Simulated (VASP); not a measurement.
The system is Ba3O.

```
CELL_PARAMETERS angstrom
5.09632 0.00000 0.00000
0.00000 5.09632 0.00000
0.00000 0.00000 5.09632
ATOMIC_POSITIONS crystal
Ba 0.00000 0.50000 0.50000
Ba 0.50000 0.00000 0.50000
Ba 0.50000 0.50000 0.00000
O 0.00000 0.00000 0.00000
```

- Program: VASP 6.6.1
- Task: relaxation of cell and atoms
- Functional: PBE
- Potentials or basis: VASP PAW PBE potentials, release 64 (Ba_sv, O)
- Cutoff: 600 eV
- k mesh: 10 × 10 × 10
- Occupations: gaussian, width 0.1 eV
- Spin: no spin polarisation

At the start: pressure 0.8 GPa; volume 33.09 Å³/atom.

Where does the relaxation end?

Over 3 steps the energy falls by 5.0 meV/atom and the volume is 35.20 Å³/atom (+6.4 %); space group Pm-3m (No. 221, to 0.05 Å).

The path:
```tsv
step	energy change (eV)	largest force (eV/Å)	pressure (GPa)	volume (Å³)
1	0.0000	0.0000	0.81	132.36
2	-0.0128	0.0000	0.47	135.58
3	-0.0200	0.0000	-0.02	140.80
```

Final structure:
```
Ba O
1.0
     5.20236    0.00000    0.00000
     0.00000    5.20236    0.00000
     0.00000    0.00000    5.20236
Ba O
3 1
Direct
  0.00000 0.50000 0.50000
  0.50000 0.00000 0.50000
  0.50000 0.50000 0.00000
  0.00000 0.00000 0.00000
```

Timing: the PBE cell relaxation behind this (4 atoms in its input) took 14 min on one MPI rank of AMD EPYC 7R43 (Zen 3). Command: `mpirun -np 1 vasp_std > vasp.out`. The host was shared with other jobs.

Checking the settings:

The output of the VASP run above holds a warning:

```
Your highest band is occupied at some k-points! Unless you are
performing a calculation for an insulator or semiconductor, without
unoccupied bands, you have included TOO FEW BANDS!! Please increase
the parameter NBANDS in file INCAR to ensure that the highest band
is unoccupied at all k-points. It is always recommended to include
a few unoccupied bands to accelerate the convergence of
molecular-dynamics runs (even for insulators or semiconductors),
since the presence of unoccupied bands improves wavefunction
prediction and helps to suppress 'band-crossings'.
```

With 22 bands the highest one wasn't always empty. A run without an empty band can't tell whether further states should be occupied, and if they should, its results are off.

So the calculation was run again with this line in the INCAR, all else as before:

```
NBANDS = 31
```

The warning no longer appears.

|  | first run | second run |
| --- | --- | --- |
| energy per atom, σ → 0 (eV) | -2.6403 | -2.6448 |
| relaxed length of the first cell vector (Å) | 5.202 | 5.190 |

With the change the energy per atom falls by 0.0045 eV. As far as this setting goes, the second run's values are the better ones. The other settings and the input cell are as before, and weren't tested.

Both runs used VASP 6.6.1, the later one in a build with local bug fixes that don't change this comparison. The second took 11 min on one core of an Intel Xeon Platinum 8375C, on a shared host.
